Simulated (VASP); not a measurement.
# Si (Fd-3m) in VASP: further runs

Si is run at these levels: PBE; tasks: G0W0 quasiparticle levels.

Everything below comes from runs of VASP 6.6.1. Logs are shortened: lines on timing, memory, paths and dates and some standing lists are left out, and cuts for length are marked.

### Step 1. The cell of the first run

Symmetry: Fd-3m, No. 227, cubic system. The conventional cell has a = 5.431 Å, b = 5.431 Å, c = 5.431 Å, α = 90.00°, β = 90.00°, γ = 90.00°. Within 3.1 Å of Si (site symmetry -43m) lie 4 Si at 2.35 Å.

### Step 2. G0W0 quasiparticle levels, PBE

Contents of POSCAR:

```
Si
1.0
    0.0000000000      2.7155000000      2.7155000000
    2.7155000000      0.0000000000      2.7155000000
    2.7155000000      2.7155000000      0.0000000000
Si
2
Direct
    0.0000000000      0.0000000000      0.0000000000
    0.2500000000      0.2500000000      0.2500000000
```

Contents of INCAR.step1:

```
SYSTEM = Si
PREC = Accurate
ENCUT = 500
EDIFF = 1E-8
ISMEAR = 0
SIGMA = 0.01
LREAL = .False.
LASPH = .True.
NELM = 80
ALGO = Normal
LWAVE = .True.
LCHARG = .False.
GGA = PE
```

Contents of INCAR.step2:

```
SYSTEM = Si
PREC = Accurate
ENCUT = 500
EDIFF = 1E-8
ISMEAR = 0
SIGMA = 0.01
LREAL = .False.
LASPH = .True.
NELM = 1
ALGO = Exact
LWAVE = .True.
LCHARG = .False.
GGA = PE
NBANDS = 403
LOPTICS = .True.
ISTART = 1
```

Contents of INCAR.step3:

```
SYSTEM = Si
PREC = Accurate
ENCUT = 500
EDIFF = 1E-8
ISMEAR = 0
SIGMA = 0.01
LREAL = .False.
LASPH = .True.
ALGO = EVGW0
LWAVE = .False.
LCHARG = .False.
GGA = PE
NELMGW = 1
NBANDS = 403
ENCUTGW = 180.0
NOMEGA = 48
PRECFOCK = Fast
ISTART = 1
NBANDSGW = 12
```

Contents of KPOINTS:

```
regular mesh
0
Gamma
  2 2 2
  0 0 0
```

Potentials or basis: VASP PAW PBE potentials, release 64 (Si_GW).

The run is started by

```bash
> cat potpaw_PBE.64/Si_GW/POTCAR > POTCAR
> cp INCAR.step1 INCAR
> mpirun -np 1 vasp_std > vasp.out
> cp INCAR.step2 INCAR
> mpirun -np 1 vasp_std > vasp.out
> cp INCAR.step3 INCAR
> mpirun -np 1 vasp_std > vasp.out
```

OUTCAR:

```text
SYSTEM = Si
   PREC = Accurate
   ENCUT = 500
   EDIFF = 1E-8
   ISMEAR = 0
   LREAL = .False.
   LASPH = .True.
   GGA = PE
   NELMGW = 1
   ENCUTGW = 180.0
   PRECFOCK = Fast
   ISTART = 1

 ion  position               nearest neighbor table
   1  0.000  0.000  0.000-   2 2.35   2 2.35   2 2.35   2 2.35
   2  0.250  0.250  0.250-   1 2.35   1 2.35   1 2.35   1 2.35

  LATTYP: Found a face centered cubic cell.
 ALAT       =     5.4310000000

  Lattice vectors:

 A1 = (   0.0000000000,   2.7155000000,   2.7155000000)
 A2 = (   2.7155000000,   0.0000000000,   2.7155000000)
 A3 = (   2.7155000000,   2.7155000000,   0.0000000000)

Analysis of symmetry for initial positions (statically):
=====================================================================
 Subroutine PRICEL returns:
 Original cell was already a primitive cell.

 Routine SETGRP: Setting up the symmetry group for a
 face centered cubic supercell.

 Subroutine GETGRP returns: Found 48 space group operations
 (whereof 24 operations were pure point group operations)
 out of a pool of 48 trial point group operations.

The static configuration has the point symmetry T_d .
 The point group associated with its full space group is O_h .

Analysis of symmetry for dynamics (positions and initial velocities):
=====================================================================
 Subroutine PRICEL returns:
 Original cell was already a primitive cell.

 Routine SETGRP: Setting up the symmetry group for a
 face centered cubic supercell.

 Subroutine GETGRP returns: Found 48 space group operations
 (whereof 24 operations were pure point group operations)
 out of a pool of 48 trial point group operations.

The dynamic configuration has the point symmetry T_d .
 The point group associated with its full space group is O_h .

 Subroutine INISYM returns: Found 48 space group operations
[... 69 lines left out ...]
   ISPIN  =      1    spin polarized calculation?
   LNONCOLLINEAR =      F non collinear calculations
   LSORBIT =      F    spin-orbit coupling
   LASPH  =      T    aspherical Exc in radial PAW
   ENCUT  =  500.0 eV  36.75 Ry    6.06 a.u.   7.00  7.00  7.00*2*pi/ulx,y,z
   NELM   =     60;   NELMIN=  2; NELMDL=  0     # of ELM steps
   EDIFF  = 0.1E-07   stopping-criterion for ELM
   LREAL  =      F    real-space projection
   EDIFFG = 0.1E-06   stopping-criterion for IOM
   NSW    =      0    number of steps for IOM
   IBRION =     -1    ionic relax: 0-MD 1-quasi-New 2-CG
   NFREE  =      0    steps in history (QN), initial steepest desc. (CG)
   ISIF   =      0    stress and relaxation
   ISYM   =      3    0-nonsym 1-usesym 2-fastsym
   POTIM  = 0.5000    time-step for ionic-motion
   TEBEG  =    0.0;   TEEND  =   0.0 temperature during run
   PSTRESS=    0.0 pullay stress
   NELECT =       8.0000    total number of electrons
   NUPDOWN=      -1.0000    fix difference up-down
   EMIN   =  10.00;   EMAX   =-10.00  energy-range for DOS
   EFERMI =   0.00;   METHOD = LEGACY
   ISMEAR =     0;   SIGMA  =   0.01  broadening in eV -4-tet -1-fermi 0-gaus
   EFERMI_NEDOS =   21; number of points for ismear=-14 and -15
   IALGO  =     38    algorithm
   IMIX   =      4    mixing-type and parameters
     AMIX     =   0.40;   BMIX     =  1.00
     AMIX_MAG =   1.60;   BMIX_MAG =  1.00
  volume/ion in A,a.u.               =      20.02       135.13
  Fermi-wavevector in a.u.,A,eV,Ry     =   0.956999  1.808467 12.460868  0.915848
  Thomas-Fermi vector in A             =   2.085978
   LORBIT       =      0    0 simple, 1 ext, 2 COOP (PROOUT), +10 PAW based schemes
   GGA     = PE    functional components
   LHFCALC =     T    Hartree Fock is set to
   PRECFOCK=fast      Normal, Fast or Accurate (Low or Medium for compatibility)
   ENCUT4O =  -1.0   cutoff for four orbital integrals eV
   NKREDX  =     1    reduce k-point grid by
   NKREDY  =     1    reduce k-point grid by
   NKREDZ  =     1    reduce k-point grid by
   AEXX    =    1.0000 exact exchange contribution
   HFSCREEN=    0.0000 screening length (either q_TF or 0.3 A-1)
   HFSCREENC=   0.0000 screening length for correlation (either q_TF or 0.3 A-1)
   ENCUTFOCK=  -1.0 apply spherical cutoff to Coloumb kernel
   IVDW    =     0    specifies the selected vdW correction
   LEPSILON=     F    determine dielectric tensor
   LRPA    =     F    only Hartree local field effects (RPA)
   LRPAFORCE           =     F    calculate RPA forces
   ENCUTGW             = 180.0    cutoff for response function in eV
   ENCUTGWSOFT         = 144.0    soft cutoff for Coulomb kernel in GW response function in eV
   ENCUTLF             =  -1.0    cutoff for local field effects
   NELMGW              =     1    number of iterations in solving QP/BSE equation
   NELMHF              =     1    number of iterations in the inner HF iteration
   NKREDLFX            =     1    NKREDLFY  =   1   NKREDLFZ  =   1
 non-spin polarized calculation
 Gauss-broadening in eV      SIGMA  =   0.01
  energy-cutoff  :      500.00
  volume of cell :       40.05
 maximum number of plane-waves:      1034
 NGX is ok and might be reduce to    28
  NGX = 16; NGY = 16; NGZ = 16
   NGX = 13   NGY = 13   NGZ = 13
 maximum number of plane-waves:       229

 QP shifts <psi_nk| G(iteration)W_0 |psi_nk>: iteration 1
 for sc-GW calculations column KS-energies equals QP-energies in previous step
 and V_xc(KS)=  KS-energies - (<T + V_ion + V_H > + <T+V_H+V_ion>^1  + <V_x>^1)

 k-point   1 :       0.0000    0.0000    0.0000
  band No.  KS-energies  QP-energies   sigma(KS)   V_xc(KS)     V^pw_x(r,r')   Z            occupation Imag(sigma)

      1      -6.2523      -6.8438     -11.2767     -10.4223     -17.3022       0.6923       2.0000       1.1154
      2       5.7662       4.9835     -12.4782     -11.5012     -14.4069       0.8012       2.0000       0.0402
      3       5.7662       4.9835     -12.4782     -11.5012     -14.4069       0.8012       2.0000       0.0402
      4       5.7662       4.9835     -12.4782     -11.5012     -14.4069       0.8012       2.0000       0.0402
      5       8.2067       8.1530     -10.1021     -10.0346      -4.8654       0.7953       0.0000      -0.1269
      6       8.2067       8.1530     -10.1021     -10.0346      -4.8654       0.7953       0.0000      -0.1269
      7       8.2067       8.1530     -10.1021     -10.0346      -4.8654       0.7953       0.0000      -0.1269
      8       9.1468       9.2418     -10.8719     -10.9915      -4.9592       0.7944       0.0000      -0.2275
      9      13.3439      13.4902      -9.8086      -9.9966      -4.0787       0.7781       0.0000      -0.1439
     10      13.3439      13.4902      -9.8086      -9.9966      -4.0787       0.7781       0.0000      -0.1439
     11      13.7197      13.1090      -8.1340      -7.3707      -2.3010       0.8002       0.0000      -0.3075
     12      16.8538      16.3677      -8.6901      -8.0838      -2.0004       0.8018       0.0000      -0.6552
[... 20 lines left out ...]
      1      -2.0869      -2.9264     -11.9495     -10.8767     -15.9723       0.7826       2.0000       0.5106
      2      -2.0869      -2.9264     -11.9495     -10.8767     -15.9723       0.7826       2.0000       0.5106
      3       2.8486       2.0879     -11.6182     -10.6595     -14.0058       0.7935       2.0000       0.1032
      4       2.8486       2.0879     -11.6182     -10.6595     -14.0058       0.7935       2.0000       0.1032
      5       6.3629       6.1232      -9.0921      -8.7948      -4.1873       0.8064       0.0000      -0.0961
      6       6.3629       6.1232      -9.0921      -8.7948      -4.1873       0.8064       0.0000      -0.0961
      7      15.8158      15.9443     -10.5394     -10.7100      -3.6953       0.7538       0.0000      -0.4622
      8      15.8158      15.9443     -10.5394     -10.7100      -3.6953       0.7538       0.0000      -0.4622
      9      16.7051      16.6811     -10.5731     -10.5429      -4.2516       0.7985       0.0000      -0.4067
     10      16.7051      16.6811     -10.5731     -10.5429      -4.2516       0.7985       0.0000      -0.4067
     11      18.1509      18.1793     -10.0781     -10.1130      -3.3531       0.8135       0.0000      -0.6117
     12      18.1509      18.1793     -10.0781     -10.1130      -3.3531       0.8135       0.0000      -0.6117
```

OUTCAR.step1:

```text
SYSTEM = Si
   PREC = Accurate
   ENCUT = 500
   EDIFF = 1E-8
   ISMEAR = 0
   LREAL = .False.
   LASPH = .True.
[... 232 lines left out ...]
      0.00000      0.00000      0.00000         0.000000      0.000000      0.000000
      1.35775      1.35775      1.35775        -0.000000     -0.000000     -0.000000
 -----------------------------------------------------------------------------------
    total drift:                                0.000000      0.000000     -0.000000

  FREE ENERGIE OF THE ION-ELECTRON SYSTEM (eV)
  ---------------------------------------------------
  free  energy   TOTEN  =        -8.2834513622 eV

  energy  without entropy=       -8.2834513622  energy(sigma->0) =       -8.28345136
```

OUTCAR.step2:

```text
SYSTEM = Si
   PREC = Accurate
   ENCUT = 500
   EDIFF = 1E-8
[... 592 lines left out ...]
  --------------------------------------------------------------------------------------------------------------
     0.00000    60.22670    60.22670    60.22670     0.00000    -0.00000    -0.00000
     3.21409    16.19337    16.19337    16.19337     0.00000     0.00000     0.00000
     6.42819   -17.01289   -17.01289   -17.01289     0.00000     0.00000     0.00000
     9.64228    -6.18854    -6.18854    -6.18854     0.00000     0.00000     0.00000
    12.85638    -3.42018    -3.42018    -3.42018    -0.00000     0.00000     0.00000
    16.07047    -1.51233    -1.51233    -1.51233     0.00000     0.00000     0.00000
[... 92 lines left out ...]
   314.98125     0.99365     0.99365     0.99365    -0.00000     0.00000     0.00000
   318.19535     0.99378     0.99378     0.99378    -0.00000     0.00000     0.00000
```

It took 30 s on 1 thread of Intel Xeon 6975P-C, shared host; peak memory 0.27 GiB.

Results:

| Item | Value |
| --- | --- |
| Band gap on the k mesh, mean-field level | 0.60 eV, indirect (least direct gap 2.44 eV) |
| Quasiparticle gap | 1.14 eV |
| Least direct quasiparticle gap | 3.17 eV |

Caveat: the k points lie up to 1.00 Å⁻¹ apart; screening cutoff and mesh are small and nothing is extrapolated, so the quasiparticle values aren't converged.

[end of part 1 of 2]

Checking the settings:

The output of one of the VASP runs behind these results (Si, GW on PBE, 2×2×2 mesh) holds a warning:

```
Automatic setting of frequency mesh for GW failed. Frequency mesh
properly not suitable for determining QP energies. Consider
increasing number of kpoints.
```

The frequency grid, with NOMEGA = 48 and OMEGAMAX left to VASP, is too coarse for a Kohn–Sham gap of 0.60 eV. The warning speaks of k-points, but it appears when OMEGAMAX/NOMEGA is more than about half the Kohn–Sham gap, and a denser frequency grid ends it on the same k mesh.

The run was repeated with these lines in the INCAR, and nothing else changed:

```
NOMEGA = 112
OMEGAMAX = 30
```

The warning no longer appears. A third run, with NOMEGA = 208, tests whether that is enough.

|  | first run | second run | third run |
| --- | --- | --- | --- |
| quasiparticle gap (eV) | 1.14 | 1.09 | 1.15 |
| least direct quasiparticle gap (eV) | 3.17 | 3.12 | 3.21 |

The gap is not yet settled: the two finer grids differ by 0.06 eV. VASP's default broadening (CSHIFT) shrinks with the grid's spacing, so finer grids also sharpen the poles, and the three values, 1.09 to 1.15 eV, show the uncertainty from this source. The k mesh, the bands and the response cutoff are unchanged, so this says nothing about their convergence.

All runs used VASP 6.6.1, the later ones in a build with local bug fixes that don't change this comparison. The second took 27 s on one core of an Intel Xeon 6975P-C, on a shared host.
